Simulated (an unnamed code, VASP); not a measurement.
# WSeS: VASP beside the unnamed code, part 3 of 3

Aim: how closely do two programs agree when they are given the same cell, functional and k mesh? The cell is taken from a series of runs on this material, whose earlier steps may have relaxed, scaled, displaced or heated it; both programs get it as it stands.

VASP 6.6.1 and the unnamed code.

So far: The structure; the unnamed code: zone-centre phonons, PBEsol, pair 1; VASP: zone-centre phonons, PBEsol, pair 1; Differences.

### 5. The unnamed code: zone-centre phonons, PBEsol, pair 2

Level of this step: the unnamed code beside VASP: Kohn-Sham DFT, plane waves, PBEsol (unnamed code).

Second derivatives magnify differences that forces hide, and they need a tight electronic threshold.

The cell is taken from a series of runs on this material, whose earlier steps may have relaxed, scaled, displaced or heated it; both programs get it as it stands.

Contents of input.yaml:

```yaml
crystal:
  lattice:
    - [3.2069962185, 0.0, 0.0]
    - [-1.6034981092, 2.6940199893, 0.0]
    - [0.0, 0.0, 30.4]
  atoms:
    - { symbol: W, position: [0.3319082357, 0.6638164715, 0.3297549534] }
    - { symbol: S, position: [0.667479502, 0.334959004, 0.3807826644] }
    - { symbol: Se, position: [0.6672789289, 0.3345578578, 0.2730150138] }
  periodic: [true, true, false]
kpoints:
  mp_grid: { grid: [12, 12, 1] }
hamiltonian:
  xc: pbesol
  pseudopotentials: { kind: paw, paw: { folder: soft_1 }, xc_functional: pbe }
scf:
  occupations: { method: fixed }
output:
  eigenvalues: true
phonons:
  method: dfpt
```

Started as:

```console
> dft run input.yaml --threads 4 --pin off --max-ram 16384MiB --backend cpu --events-out ev --progress --plain --runs-dir out
```

Numbers of over 12 decimals in the logs are rounded to 6 here.

What it wrote:

```text
[...]
Crystal: 3 atoms, lattice volume = 262.647 Å³
Basis set: ecut = 420 eV, 5113 PW (Γ), exchange–correlation on 48×48×432 points (8 copies of the dense FFT grid, shifted against one another)
Bands: 22, of which v1, the nominal top of the filled ones, is band 18 counted from 1 (17 counted from 0)
Symmetry: 2 space group operations
k-points: 43 of 144 (time reversal used)
[...]
k-point 2: bands = [... 14 lower, -7.8914, -7.1107, -6.7458, -5.8727, -3.0758, -2.6552, -2.4608, -1.5849]
  k-point 42: bands = [... 14 lower, -9.0000, -8.8043, -7.4400, -5.8308, -3.1340, -2.2386, -2.0708, -0.2785]
  ° read free of the cell's end (the report's vacuum.weakly_bound_levels)
[...]
ASR residual: 7.240e-5 → 0.000e0 eV/Å²; symmetrization residual: 8.487e-6 eV/Å²
  ASR residual per site (eV/Å²): 2.44e-5 5.51e-5 7.24e-5
  Γ frequencies (cm⁻¹): 0.00 0.00 0.00 202.31 205.10 282.19 332.36 338.28 424.92
[...]
[key lines of the parts left out:]
SCF converged after 15 iterations
Free energy (F): -16568.849004 eV
Fermi energy:    -5.399026 eV
```

Wall time 90 s (4 threads of Arm Neoverse V1, shared host); peak memory 1.2 GiB.

### 6. VASP: zone-centre phonons, PBEsol, pair 2

The same cell, functional and mesh now go to VASP, with its own data sets.

Contents of INCAR:

```
SYSTEM = WSeS
PREC = Accurate
ENCUT = 600
EDIFF = 1E-08
NELM = 120
ISMEAR = 0
SIGMA = 0.01
LREAL = .FALSE.
ALGO = Normal
GGA = PS
NBANDS = 15
LASPH = .TRUE.
LORBIT = 11
LWAVE = .FALSE.
LCHARG = .FALSE.
ISIF = 2
LDIPOL = .TRUE.
IDIPOL = 3
DIPOL = 0.5 0.5 0.328
LVHAR = .TRUE.
IBRION = 8
GGA_COMPAT = .FALSE.
EFERMI = MIDGAP
NELMDL = -8
KPAR = 2
```

Contents of POSCAR:

```
WSeS
1.0
    3.2069962185      0.0000000000      0.0000000000
   -1.6034981092      2.6940199893      0.0000000000
    0.0000000000      0.0000000000     30.4000000000
W S Se
1 1 1
Direct
    0.3319082357      0.6638164715      0.3297549534
    0.6674795019      0.3349590040      0.3807826644
    0.6672789289      0.3345578578      0.2730150138
```

Contents of KPOINTS:

```
Automatic mesh
0
Gamma
12 12 1
0 0 0
```

PAW data sets: W, S and Se (PBE family, release 64).

Started as:

```console
> mpirun -np 2 vasp_std
```

What it wrote:

```text
[banner, memory and clock lines left out]
running    2 mpi-ranks, on    1 nodes
[...]
[... a notice as in an earlier step ...]

 LDA part: xc-table for (Slater+PW92), standard interpolation
 POSCAR, INCAR and KPOINTS ok, starting setup
[...]
entering main loop
       N       E                     dE             d eps       ncg     rms          rms(c)
DAV:   1     0.145467231734E+03    0.14547E+03   -0.61396E+03  1290   0.949E+02
DAV:   2    -0.705971676234E+01   -0.15253E+03   -0.14125E+03  2184   0.166E+02
DAV:   3    -0.250196310325E+02   -0.17960E+02   -0.17826E+02  1829   0.727E+01
DAV:   4    -0.253941389368E+02   -0.37451E+00   -0.37301E+00  1728   0.130E+01
[...]
DAV:  30    -0.242418651240E+02   -0.48171E-07    0.36102E-10  1352   0.561E-05    0.235E-05
DAV:  31    -0.242418651447E+02   -0.20695E-07    0.55397E-10  1205   0.396E-05    0.194E-05
DAV:  32    -0.242418651512E+02   -0.64936E-08    0.61111E-10  1324   0.206E-05
   1 F= -.24241865E+02 E0= -.24241865E+02  d E =0.000000E+00
[...]
RMM:  10    -0.673446605433E-01    0.17960E-06   -0.37179E-09  2340   0.654E-05    0.734E-06
RMM:  11    -0.673446063358E-01    0.54207E-07   -0.44010E-09  2400   0.547E-05    0.201E-06
RMM:  12    -0.673446128305E-01   -0.64946E-08    0.26949E-08  2240   0.494E-05    0.133E-06
 first order change of Fermi-energy  -0.16104E+00
 force on displaced ion       3 direction 2 :  -0.000  -9.528   0.416
 Linear response progress:
  Degree of freedom:   9/  9
       N       E                     dE             d eps       ncg     rms          rms(c)
RMM:   1    -0.152224217904E+00   -0.15222E+00    0.68158E-02  3683   0.204E+00
RMM:   2    -0.131098114483E+00    0.21126E-01   -0.13655E-02  2253   0.718E-01    0.342E-01
RMM:   3    -0.126465310286E+00    0.46328E-02   -0.15480E-02  2329   0.446E-01    0.252E-01
RMM:   4    -0.125249238301E+00    0.12161E-02   -0.11026E-03  2106   0.161E-01    0.167E-01
[...]
RMM:  25    -0.125859157217E+00   -0.19690E-07   -0.12571E-09  1996   0.418E-05    0.290E-07
RMM:  26    -0.125859177377E+00   -0.20161E-07    0.24753E-09  2113   0.419E-05    0.137E-07
RMM:  27    -0.125859182370E+00   -0.49929E-08    0.38905E-10  1972   0.417E-05    0.627E-08
 first order change of Fermi-energy   0.29003E+00
 force on displaced ion       3 direction 3 :   0.000   0.415 -18.993
 Linear response finished
```

OUTCAR, selected parts (step 6):

```text
  Total        0.3760279      2.4469343     -0.0400116      0.0000000      0.0015013      0.0000000
  in kB        2.2938117     14.9265710     -0.2440750      0.0000000      0.0091579      0.0000000
  external PRESSURE =       5.6587692 kB  Pullay stress =       0.0000000 kB

 POSITION                                       TOTAL-FORCE (eV/Angst)
 -----------------------------------------------------------------------------------
     -0.00000      1.78833     10.02455        -0.000000     -0.003301      0.013887
      1.60350      0.90239     11.57579         0.000000      0.002188     -0.017716
      1.60350      0.90131      8.29966         0.000000      0.001113      0.003829
 -----------------------------------------------------------------------------------
    total drift:                                0.000000     -0.000161     -0.000021

[... 1 part as in an earlier step ...]

[... 1 further part left out ...]
```

### 7. Comparison

What differs besides the data sets and the points named for the pairs above, as far as they apply: the data sets hold 36 valence electrons in the unnamed code (on its PAW soft_1 files) and 18 in VASP. Total energies have different zeros and are not compared.

The two programs side by side:

```csv
quantity,unnamed code,VASP,difference
frequency 1 of the sorted lists (cm⁻¹),0.0,-27.1,+27.1
```

That frequency is where the two lists differ most. Here are all the zone-centre modes by rising frequency (cm⁻¹; imaginary ones negative). Three are rigid translations and should lie at zero:

```csv
program,modes
unnamed code,"0.0, 0.0, 0.0, 202.3, 205.1, 282.2, 332.4, 338.3, 424.9"
VASP,"-27.1, 0.0, 0.0, 203.1, 206.0, 286.2, 334.2, 340.3, 446.0"
```

Not compared: the zone-centre modes one by one (VASP has an acoustic mode far from zero). Where the cell holds vacuum, a pressure given here is an average over it and none of the material.

### 8. Outcome

```
difference in frequency 1 of the sorted lists (zone-centre phonons, PBEsol, pair 1) : 27 cm⁻¹
difference in frequency 1 of the sorted lists (zone-centre phonons, PBEsol, pair 2) : 27 cm⁻¹
```

In words: The difference in frequency 1 of the sorted lists is 27 cm⁻¹ (zone-centre phonons, PBEsol, pair 1). The data sets hold unlike numbers of valence electrons (36 in the unnamed code and 18 in VASP), so part of the differences may come from the potentials. What causes the difference of the zone-centre phonons, PBEsol, pair 1 pair stays open here. What causes the difference of the zone-centre phonons, PBEsol, pair 2 pair stays open here. Such differences can come from data sets, numerical settings and the points named under the comparisons, not from the functional's error against experiment.

### Rerun: the dipole correction in a response run

The input of VASP's phonon run in step 6 combines linear response (IBRION = 8) with the dipole correction (LDIPOL). VASP doesn't warn of that, but in this version the combination can spoil the modes that move atoms along the normal. The modes show it: a free slab can be moved in any direction at no cost, so three of them must be zero, yet only two lie within 10 cm⁻¹ of zero.

The rerun leaves the dipole correction out. Changes to INCAR:

```diff
-LDIPOL = .TRUE.
-IDIPOL = 3
-DIPOL = 0.5 0.5 0.328
-LVHAR = .TRUE.
-KPAR = 2
+KPAR = 16
```

KPAR shares the k points among the ranks. The runs side by side:

| run | LDIPOL |
| --- | --- |
| first run | on |
| rerun | off |
| finite displacements | on |

The modes in cm⁻¹, with imaginary ones negative and each column sorted, so that a row need not be the same vibration throughout:

| no. | first run | rerun | finite displacements | unnamed code, unchanged |
| --- | --- | --- | --- | --- |
| 1 | -27.1 | 0.0 | 0.0 | 0.0 |
| 2 | 0.0 | 0.0 | 0.0 | 0.0 |
| 3 | 0.0 | 0.0 | 0.0 | 0.0 |
| 4 | 203.1 | 203.2 | 203.2 | 202.3 |
| 5 | 206.0 | 206.0 | 206.0 | 205.1 |
| 6 | 286.2 | 284.4 | 284.4 | 282.2 |
| 7 | 334.2 | 334.2 | 334.2 | 332.4 |
| 8 | 340.3 | 340.2 | 340.2 | 338.3 |
| 9 | 446.0 | 428.0 | 428.1 | 424.9 |

Finite displacements (IBRION = 6) are an independent check, and do work with the dipole correction. Row by row, the rerun and that check differ by at most 0.1 cm⁻¹. The first run was on 2 MPI ranks of Intel Xeon Platinum 8375C at 2.90GHz (Ice Lake), shared host. The new runs used another build of VASP 6.6.1, on 16 MPI ranks of AMD EPYC (Zen 5) in a virtual machine, shared host.

Other runs of this study shared this setting, and were rerun too (modes are numbered from the lowest):

| run | quantity | first | rerun |
| --- | --- | --- | --- |
| PBEsol phonon run, first cell vector 3.111 Å | mode 1 (cm⁻¹) | -27.1 | 0.0 |
|  | mode 9 (cm⁻¹) | 446.0 | 428.0 |

Row by row, the first run and the rerun differ most at no. 1 (-27.1 against 0.0 cm⁻¹) and no. 9 (446.0 against 428.0 cm⁻¹). Row by row, the rerun and the unnamed code differ by at most 3.2 cm⁻¹. These values supersede the first ones. Other numbers and conclusions above still rest on the first settings, and may be off too.

[Lines on the potential files, build, host, timing and source positions are cut from VASP's logs without a mark.]

[Logs are printed without paths, hosts, clocks, repeated set-up lines and the standing remarks that a program may print on its own settings, such as how far it seeks lower states.]

[Hosts, paths, dates, database ids (printed as entryN), source tags and the programs' standing remarks are cut or masked in the printed files.]

[VASP runs that did not converge can be left out without a line of their own.]
